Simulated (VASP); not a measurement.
# Al6Ir (R-3) in VASP: further runs, part 2 of 2

VASP 6.6.1. Earlier steps stand in the parts before.

## (4) Relaxation of cell and atoms, PBE

This run uses another cell than the first one, of 17.62 Å³/atom, 1.199 times its volume.

Contents of INCAR:

```
SYSTEM = Al6Ir
ALGO     = Fast           ! electronic algorithm
EDIFF    = 1E-4           ! SCF threshold, eV
EDIFFG   = -0.08          ! ionic threshold
ENCUT    = 520            ! plane-wave cutoff, eV
GGA      = PE             ! functional
IBRION   = 2              ! ionic algorithm
ISIF     = 3              ! what is computed and relaxed
ISMEAR   = 0              ! smearing method
LASPH    = .True.         ! aspherical terms in the spheres
LCHARG   = .False.        ! write CHGCAR
LREAL    = .False.        ! projectors in reciprocal space
LWAVE    = .False.        ! write WAVECAR
NELM     = 60             ! most SCF steps
NSW      = 24             ! ionic steps
PREC     = Normal         ! precision mode
SIGMA    = 0.15           ! smearing width, eV
```

Contents of KPOINTS:

```
k-points
0
Gamma
  4 4 4
  0 0 0
```

Contents of POSCAR:

```
Al6Ir
1.0
    4.9778471500      0.0000000000      0.0000000000
    0.0000000000      4.9778471500      0.0000000000
    0.0000000000      0.0000000000      4.9778471500
Al Ir
6 1
Direct
    0.7628049900      0.0000000000      0.5000000000
    0.2371950100      0.0000000000      0.5000000000
    0.5000000000      0.7628049900      0.0000000000
    0.5000000000      0.2371950100      0.0000000000
    0.0000000000      0.5000000000      0.7628049900
    0.0000000000      0.5000000000      0.2371950100
    0.0000000000      0.0000000000      0.0000000000
```

Command:

```console
> cat potpaw_PBE.64/Al/POTCAR potpaw_PBE.64/Ir/POTCAR > POTCAR
> mpirun -np 1 vasp_std > vasp.out
```

Wall time 48 s (1 thread of Intel Xeon Platinum 8488C (Sapphire Rapids), shared host); peak memory 0.17 GiB.

The run converged. Its results:

* Free energy: -32.0926 eV
* Relaxed volume: 16.98 Å³/atom
* Relaxed cell: a = 4.917 Å, b = 4.917 Å, c = 4.917 Å, α = 90.00°, β = 90.00°, γ = 90.00°
* Space group after relaxing (to 0.05 Å): Pm-3 (No. 200)
* Energy gained by relaxing: 77.2 meV/atom
* Ionic steps: 5
* Pressure after relaxing: 0.0 GPa
* Largest force after relaxing: 0.042 eV/Å
* Band gap on the k mesh: none (metal or under the smearing width)

Forces in eV/Å, atoms in the order of the input:
```
Al   0.042  0.000  0.000
Al  -0.042  0.000  0.000
Al   0.000  0.042  0.000
Al   0.000 -0.042  0.000
Al   0.000  0.000  0.042
Al   0.000  0.000 -0.042
Ir   0.000  0.000  0.000
```

Step by step:
| step | energy change (eV) | largest force (eV/Å) | pressure (GPa) | volume (Å³) |
| --- | --- | --- | --- | --- |
| 1 | 0.0000 | 2.0714 | -1.28 | 123.35 |
| 2 | -0.4983 | 0.5502 | -1.69 | 120.84 |
| 3 | -0.5253 | 0.0400 | -1.94 | 121.30 |
| 4 | -0.5367 | 0.0446 | 1.12 | 117.72 |
| 5 | -0.5403 | 0.0422 | -0.01 | 118.87 |

Final structure:
```
Al Ir
1.0
     4.91692    0.00000    0.00000
     0.00000    4.91692    0.00000
     0.00000    0.00000    4.91692
Al Ir
6 1
Direct
  0.74628 0.00000 0.50000
  0.25372 0.00000 0.50000
  0.50000 0.74628 0.00000
  0.50000 0.25372 0.00000
  0.00000 0.50000 0.74628
  0.00000 0.50000 0.25372
  0.00000 0.00000 0.00000
```

Levels at points of the mesh, in eV from the Fermi level:
| k point | band 10 | band 11 | band 12 | band 13 | band 14 | band 15 | band 16 | band 17 |
| --- | --- | --- | --- | --- | --- | --- | --- | --- |
| (0.00, 0.00, 0.00) | -3.52 | -2.59 | -2.59 | 0.74 | 0.74 | 0.74 | 1.21 | 1.21 |
| (0.50, 0.00, 0.00) | -3.25 | -2.78 | -2.46 | -0.83 | -0.52 | -0.11 | 1.80 | 1.92 |
| (0.50, 0.50, 0.00) | -2.65 | -2.27 | -2.02 | -0.93 | -0.45 | 0.04 | 0.52 | 1.15 |
| (0.50, 0.50, 0.50) | -3.85 | -2.49 | -2.49 | -2.49 | 3.66 | 3.66 | 3.66 | 4.83 |

Caveat: the relaxation stopped at a loose force limit of 0.08 eV/Å, so its end isn't a converged minimum. The run has no spin-orbit coupling, so splittings on Ir are missing.

## (5) Relaxation of cell and atoms, PBE

This run uses another cell than the first one, of 16.51 Å³/atom, 1.123 times its volume.

INCAR is that of step 4.

KPOINTS is that of step 4.

Contents of POSCAR:

```
Al6Ir
1.0
    0.0000000000      3.8657063800      3.8657063800
    3.8657063800      0.0000000000      3.8657063800
    3.8657063800      3.8657063800      0.0000000000
Al Ir
6 1
Direct
    0.5688298200      0.9311701800      0.9311701800
    0.9311701800      0.5688298200      0.5688298200
    0.9311701800      0.9311701800      0.5688298200
    0.5688298200      0.5688298200      0.9311701800
    0.5688298200      0.9311701800      0.5688298200
    0.9311701800      0.5688298200      0.9311701800
    0.0000000000      0.0000000000      0.0000000000
```

Potentials or basis: VASP PAW PBE potentials, release 64 (Al, Ir).

Command:

```console
> cat potpaw_PBE.64/Al/POTCAR potpaw_PBE.64/Ir/POTCAR > POTCAR
> mpirun -np 1 vasp_std > vasp.out
```

OUTCAR:

```text
SYSTEM = Al6Ir
   EDIFF = 1E-4
   EDIFFG = -0.08
   ENCUT = 520
   GGA = PE
   IBRION = 2
   ISIF = 3
   ISMEAR = 0
   LASPH = .True.
   LREAL = .False.
   NELM = 60
   NSW = 24
   PREC = Normal

 ion  position               nearest neighbor table
   1  0.569  0.931  0.931-   3 1.98   4 1.98   5 1.98   6 1.98   7 2.78   7 2.78   2 2.80
   2  0.931  0.569  0.569-   3 1.98   4 1.98   5 1.98   6 1.98   7 2.78   7 2.78   1 2.80
   3  0.931  0.931  0.569-   1 1.98   2 1.98   5 1.98   6 1.98   7 2.78   7 2.78   4 2.80
   4  0.569  0.569  0.931-   1 1.98   2 1.98   5 1.98   6 1.98   7 2.78   7 2.78   3 2.80
   5  0.569  0.931  0.569-   1 1.98   2 1.98   3 1.98   4 1.98   7 2.78   7 2.78   6 2.80
   6  0.931  0.569  0.931-   1 1.98   2 1.98   3 1.98   4 1.98   7 2.78   7 2.78   5 2.80
   7  0.000  0.000  0.000-   1 2.78   4 2.78   5 2.78   2 2.78   4 2.78   6 2.78   2 2.78   3 2.78
                             5 2.78   1 2.78   3 2.78   6 2.78

  LATTYP: Found a face centered cubic cell.
 ALAT       =     7.7314127600

  Lattice vectors:
[... 466 lines left out ...]

 number of electron      27.0000002 magnetization

------------------------ aborting loop because EDIFF is reached ----------------------------------------
[... 77 lines left out ...]
--------------------------------------- Ionic step       15  -------------------------------------------

 number of electron      27.0000000 magnetization

 Free energy of the ion-electron system (eV)
  ---------------------------------------------------
  ext. energy  EPLUGINS =         0.00000000
  ---------------------------------------------------
  free energy    TOTEN  =       -32.07391986 eV

  energy without entropy =      -32.01479156  energy(sigma->0) =      -32.04435571

 E-fermi :   7.4836     XC(G=0): -10.3932

 val. band max:        7.2202992941   @ k =   0.0000   0.0000   0.0000
 cond. band min:       7.5191244471   @ k =   0.2500   0.0000   0.0000
 fundamental gap:      0.2988251530
 Fermi energy:         7.4836137963

 k-point     1 :       0.0000    0.0000    0.0000
  band No.  band energies     occupation
      1      -3.3185      2.00000
      2       2.2096      2.00000
      3       2.2096      2.00000
      4       2.2096      2.00000
      5       2.6590      2.00000
      6       3.7531      2.00000
[... 183 lines left out ...]
  FREE ENERGIE OF THE ION-ELECTRON SYSTEM (eV)
  ---------------------------------------------------
  free  energy   TOTEN  =       -32.0739198582 eV

  energy  without entropy=      -32.0147915559  energy(sigma->0) =      -32.04435571

 reached required accuracy - stopping structural energy minimisation
```

OSZICAR:

```text
N       E                     dE             d eps       ncg     rms          rms(c)
DAV:   1     0.133434705765E+03    0.13343E+03   -0.10378E+04   272   0.129E+03
DAV:   2    -0.492516575649E+01   -0.13836E+03   -0.13545E+03   291   0.271E+02
DAV:   3    -0.209057370976E+02   -0.15981E+02   -0.15777E+02   367   0.709E+01
[... 180 lines left out ...]
RMM:   2    -0.320891825556E+02    0.14367E-01   -0.39937E-01   288   0.467E+00    0.770E-01
RMM:   3    -0.320741537937E+02    0.15029E-01   -0.49076E-02   272   0.269E+00    0.181E-01
RMM:   4    -0.320737633517E+02    0.39044E-03   -0.11373E-02   281   0.494E-01    0.909E-02
RMM:   5    -0.320739382088E+02   -0.17486E-03   -0.25753E-03   271   0.253E-01    0.380E-02
RMM:   6    -0.320739198582E+02    0.18351E-04   -0.30879E-04   170   0.102E-01
  15 F= -.32073920E+02 E0= -.32044356E+02  d E =-.111648E-01
```

Run time: 1.7 min. Hardware: 1 thread of Intel Xeon Platinum 8488C (Sapphire Rapids), shared host; peak memory 0.18 GiB.

What came out:

```yaml
Free_energy: -32.0739 eV
Relaxed_volume: 16.90 Å³/atom
Relaxed_cell: a = 5.510 Å, b = 5.510 Å, c = 5.510 Å, α = 60.00°, β = 60.00°, γ = 60.00°
Space_group_after_relaxing_to_0.05_Å: Fm-3m (No. 225)
Energy_gained_by_relaxing: 3269.7 meV/atom
Ionic_steps: 15
Pressure_after_relaxing: 0.0 GPa
Largest_force_after_relaxing: 0.015 eV/Å
```

Forces in eV/Å, atoms in the order of the input:
```
Al  -0.015  0.000  0.000
Al   0.015  0.000  0.000
Al   0.000  0.000 -0.015
Al   0.000  0.000  0.015
Al   0.000  0.015  0.000
Al   0.000 -0.015  0.000
Ir   0.000  0.000  0.000
```

The path:
| step | energy change (eV) | largest force (eV/Å) | pressure (GPa) | volume (Å³) |
| --- | --- | --- | --- | --- |
| 1 | 0.0000 | 21.8222 | 70.25 | 115.54 |
| 2 | -10.4542 | 0.7765 | -4.85 | 283.72 |
| 3 | -11.4251 | 0.5599 | -6.09 | 269.04 |
| 4 | -12.1887 | 0.3592 | -7.57 | 255.50 |
| 5 | 14.2958 | 0.1038 | 1.02 | 176.37 |
| 6 | -18.0857 | 0.1831 | -15.04 | 178.72 |
| 7 | -22.4689 | 0.6435 | -6.80 | 129.04 |
| 8 | -22.6848 | 0.7958 | -1.52 | 121.54 |
| 9 | -22.7081 | 0.8455 | -0.05 | 119.38 |
| 10 | -22.7066 | 0.8717 | 0.74 | 118.35 |
| 11 | -22.8488 | 0.3885 | 1.18 | 117.17 |
| 12 | -22.8760 | 0.0001 | 1.91 | 116.24 |
| 13 | -22.8769 | 0.0416 | 1.89 | 116.37 |
| 14 | -22.8820 | 0.0111 | -1.30 | 119.83 |
| 15 | -22.8881 | 0.0148 | -0.04 | 118.31 |

Final structure:
```
CELL_PARAMETERS angstrom
0.00000 3.89643 3.89643
3.89643 0.00000 3.89643
3.89643 3.89643 0.00000
ATOMIC_POSITIONS crystal
Al 0.49984 0.00016 0.00016
Al 0.00016 0.49984 0.49984
Al 0.00016 0.00016 0.49984
Al 0.49984 0.49984 0.00016
Al 0.49984 0.00016 0.49984
Al 0.00016 0.49984 0.00016
Ir 0.00000 0.00000 0.00000
```

Caveat: the bands computed are all filled at some k points, so no gap is given; the relaxation stopped at a loose force limit of 0.08 eV/Å, so its end isn't a converged minimum. The run has no spin-orbit coupling, so splittings on Ir are missing.

## (6) Relaxation of cell and atoms, PBE

This run uses another cell than the first one, of 20.56 Å³/atom, 1.399 times its volume.

INCAR is that of step 5.

KPOINTS is that of step 5.

Contents of POSCAR:

```
Al6Ir
1.0
   -3.3147588900      3.3147588900      3.2745420100
    3.3147588900     -3.3147588900      3.2745420100
    3.3147588900      3.3147588900     -3.2745420100
Al Ir
6 1
Direct
    0.7128773300      0.7128773300      0.0000000000
    0.2871226700      0.2871226700      0.0000000000
    0.7098819000      0.0000000000      0.7098819000
    0.2901181000      0.0000000000      0.2901181000
    0.0000000000      0.7098819000      0.7098819000
    0.0000000000      0.2901181000      0.2901181000
    0.0000000000      0.0000000000      0.0000000000
```

Potentials or basis: VASP PAW PBE potentials, release 64 (Al, Ir).

Command:

```console
> cat potpaw_PBE.64/Al/POTCAR potpaw_PBE.64/Ir/POTCAR > POTCAR
> mpirun -np 1 vasp_std > vasp.out
```

OUTCAR:

```text
SYSTEM = Al6Ir
   EDIFF = 1E-4
   EDIFFG = -0.08
   ENCUT = 520
   GGA = PE
   IBRION = 2
   ISIF = 3
   ISMEAR = 0
   LASPH = .True.
   LREAL = .False.
   NELM = 60
   NSW = 24
   PREC = Normal

 ion  position               nearest neighbor table
   1  0.713  0.713  0.000-   7 1.88   6 2.69   3 2.69   5 2.69   4 2.69   2 2.79
   2  0.287  0.287  0.000-   7 1.88   6 2.69   4 2.69   5 2.69   3 2.69   1 2.79
   3  0.710  0.000  0.710-   7 1.92   1 2.69   2 2.69   5 2.72   6 2.72   4 2.78
   4  0.290  0.000  0.290-   7 1.92   2 2.69   1 2.69   5 2.72   6 2.72   3 2.78
   5  0.000  0.710  0.710-   7 1.92   1 2.69   2 2.69   3 2.72   4 2.72   6 2.78
   6  0.000  0.290  0.290-   7 1.92   2 2.69   1 2.69   3 2.72   4 2.72   5 2.78
   7  0.000  0.000  0.000-   1 1.88   2 1.88   3 1.92   4 1.92   5 1.92   6 1.92

  LATTYP: Found a body centered tetragonal cell.
 ALAT       =     6.6295177800
 C/A-ratio  =     0.9878673287

  Lattice vectors:

 A1 = (  -3.3147588900,   3.3147588900,   3.2745420100)
 A2 = (   3.3147588900,  -3.3147588900,   3.2745420100)
 A3 = (   3.3147588900,   3.3147588900,  -3.2745420100)

Analysis of symmetry for initial positions (statically):
=====================================================================
 Subroutine PRICEL returns:
 Original cell was already a primitive cell.

 Routine SETGRP: Setting up the symmetry group for a
 body centered tetragonal supercell.
[... 166 lines left out ...]
  free energy    TOTEN  =       -13.49360660 eV

  energy without entropy =      -13.42910800  energy(sigma->0) =      -13.46135730

------------------------ aborting loop because EDIFF is reached ----------------------------------------

  FORCE on cell =-STRESS in cart. coord.  units (eV):
  Direction    XX          YY          ZZ          XY          YZ          ZX
  --------------------------------------------------------------------------------------
  -------------------------------------------------------------------------------------
  Total       47.3739074     47.3739074     54.8457560      0.0000000     -0.0000000     -0.0000000
  in kB      527.3941930    527.3941930    610.5752048      0.0000000     -0.0000000     -0.0000000
  external PRESSURE =     555.1211969 kB  Pullay stress =       0.0000000 kB
[... 629 lines left out ...]
      4      -0.1400      2.00000
      5      -0.1400      2.00000
      6      -0.0922      2.00000
[... 9 lines left out ...]
     16       7.4616      0.00000
     17       7.4647      0.00000

[... ionic steps 4 to 8 ...]

--------------------------------------- Ionic step        9  -------------------------------------------

 number of electron      27.0000010 magnetization

------------------------ aborting loop because EDIFF is reached ----------------------------------------
[... 77 lines left out ...]
--------------------------------------- Ionic step       11  -------------------------------------------

 number of electron      27.0000010 magnetization

 Free energy of the ion-electron system (eV)
  ---------------------------------------------------
  ext. energy  EPLUGINS =         0.00000000
  ---------------------------------------------------
  free energy    TOTEN  =       -29.30070447 eV

  energy without entropy =      -29.22409668  energy(sigma->0) =      -29.26240058

 E-fermi :   3.6968     XC(G=0):  -8.6041

 val. band max:        3.6840291482   @ k =   0.2500   0.2500   0.0000
 cond. band min:       4.2343113681   @ k =   0.5000   0.5000   0.5000
 fundamental gap:      0.5502822199
 Fermi energy:         3.6967608165
[... 292 lines left out ...]
  FREE ENERGIE OF THE ION-ELECTRON SYSTEM (eV)
  ---------------------------------------------------
  free  energy   TOTEN  =       -29.3007044737 eV

  energy  without entropy=      -29.2240966803  energy(sigma->0) =      -29.26240058

 reached required accuracy - stopping structural energy minimisation
```

CONTCAR:

```text
Al6Ir
   1.00000000000000
    -3.5577598671495183    3.5577598671495183    3.5592238859768544
     3.5577598671495183   -3.5577598671495183    3.5592238859768544
     3.5577598671495183    3.5577598671495183   -3.5592238859768544
  Al              Ir
     6     1
Direct
     0.6709341512277185    0.6709341512277185    0.0000000000000000
     0.3290658487722815    0.3290658487722815    0.0000000000000000
     0.6708303794481724    0.0000000000000000    0.6708303794481724
     0.3291696205518279    0.0000000000000000    0.3291696205518279
     0.0000000000000000    0.6708303794481724    0.6708303794481724
     0.0000000000000000    0.3291696205518279    0.3291696205518279
     0.0000000000000000    0.0000000000000000    0.0000000000000000

  0.00000000E+00  0.00000000E+00  0.00000000E+00
  0.00000000E+00  0.00000000E+00  0.00000000E+00
  0.00000000E+00  0.00000000E+00  0.00000000E+00
  0.00000000E+00  0.00000000E+00  0.00000000E+00
  0.00000000E+00  0.00000000E+00  0.00000000E+00
  0.00000000E+00  0.00000000E+00  0.00000000E+00
  0.00000000E+00  0.00000000E+00  0.00000000E+00
```

It took 95 s on 1 thread of Intel Xeon Platinum 8488C (Sapphire Rapids), shared host; peak memory 0.2 GiB.

What came out:

```yaml
Free_energy: -29.3007 eV
Relaxed_volume: 25.74 Å³/atom
Relaxed_cell: a = 6.163 Å, b = 6.163 Å, c = 6.163 Å, α = 109.48°, β = 109.48°, γ = 109.45°
Space_group_after_relaxing_to_0.05_Å: Im-3m (No. 229)
Energy_gained_by_relaxing: 2258.2 meV/atom
Ionic_steps: 11
Pressure_after_relaxing: 0.1 GPa
Largest_force_after_relaxing: 0.039 eV/Å
Band_gap_on_the_k_mesh: none (metal or under the smearing width)
```

Forces in eV/Å, atoms in the order of the input:
```
Al   0.000  0.000 -0.039
Al   0.000  0.000  0.039
Al   0.000 -0.023  0.000
Al   0.000  0.023  0.000
Al  -0.023  0.000  0.000
Al   0.023  0.000  0.000
Ir   0.000  0.000  0.000
```

Step by step:
```
step  energy change (eV)  largest force (eV/Å)  pressure (GPa)  volume (Å³)
   1              0.0000               17.8733           55.51       143.92
   2             23.0163               36.7475           13.12       348.95
   3            -13.0018                6.4537           -3.91       200.92
   4            -14.5550                4.7079           -2.96       189.45
   5            -15.5738                0.6877            5.16       167.26
   6            -15.6526                1.7199            2.47       172.57
   7            -15.6576                1.5282            3.03       171.67
   8            -15.8029                0.2040           -0.72       181.92
   9            -15.8066                0.0887            0.11       180.10
  10            -15.8067                0.0810           -0.10       180.42
  11            -15.8071                0.0394            0.05       180.21
```

Final structure:
```yaml
crystal:
  lattice:
    - [-3.55776, 3.55776, 3.55922]
    - [3.55776, -3.55776, 3.55922]
    - [3.55776, 3.55776, -3.55922]
  atoms:
    - { symbol: Al, position: [0.67093, 0.67093, 0.00000] }
    - { symbol: Al, position: [0.32907, 0.32907, 0.00000] }
    - { symbol: Al, position: [0.67083, 0.00000, 0.67083] }
    - { symbol: Al, position: [0.32917, 0.00000, 0.32917] }
    - { symbol: Al, position: [0.00000, 0.67083, 0.67083] }
    - { symbol: Al, position: [0.00000, 0.32917, 0.32917] }
    - { symbol: Ir, position: [0.00000, 0.00000, 0.00000] }
```

Levels at points of the mesh, in eV from the Fermi level:
| k point | band 12 | band 13 | band 14 | band 15 | band 16 | band 17 |
| --- | --- | --- | --- | --- | --- | --- |
| (0.00, 0.00, 0.00) | -2.91 | -0.90 | -0.90 | -0.90 | 1.52 | 1.52 |
| (0.50, 0.00, 0.00) | -0.95 | -0.71 | 0.72 | 0.91 | 1.22 | 1.89 |
| (0.50, 0.50, 0.00) | -0.95 | -0.71 | 0.72 | 0.91 | 1.22 | 1.89 |
| (0.50, 0.50, 0.50) | -2.09 | 0.54 | 0.54 | 0.54 | 3.06 | 3.06 |

Caveat: the volume moved by over 15 % at a fixed basis, so the end points are rough; the relaxation stopped at a loose force limit of 0.08 eV/Å, so its end isn't a converged minimum. The run has no spin-orbit coupling, so splittings on Ir are missing.

The «fundamental gap» in VASP's log is the distance between the sampled levels on either side of the Fermi energy, which even a metal has on a finite mesh.

A second look at the settings:

There is a warning in the output of one of the VASP runs behind these results (Al6Ir, PBE, 4×4×4 mesh):

```
Your highest band is occupied at some k-points! Unless you are
performing a calculation for an insulator or semiconductor, without
unoccupied bands, you have included TOO FEW BANDS!! Please increase
the parameter NBANDS in file INCAR to ensure that the highest band
is unoccupied at all k-points. It is always recommended to include
a few unoccupied bands to accelerate the convergence of
molecular-dynamics runs (even for insulators or semiconductors),
since the presence of unoccupied bands improves wavefunction
prediction and helps to suppress 'band-crossings'.
```

With 17 bands the highest one wasn't always empty. A run without an empty band can't tell whether further states should be occupied, and if they should, its results are off.

So the calculation was run again with this line in the INCAR, and nothing else changed:

```
NBANDS = 24
```

The warning no longer appears.

|  | first run | second run |
| --- | --- | --- |
| energy per atom, σ → 0 (eV) | -4.5778 | -4.5777 |
| relaxed volume per atom (Å³) | 16.90 | 16.89 |
| relaxed length of the first cell vector (Å) | 5.510 | 5.509 |

Here the values hardly move, which could only be known by checking.

Both runs used VASP 6.6.1, the later one in a build with local bug fixes. The second took 112 s on one core of an Intel Xeon 6975P-C, on a shared host.
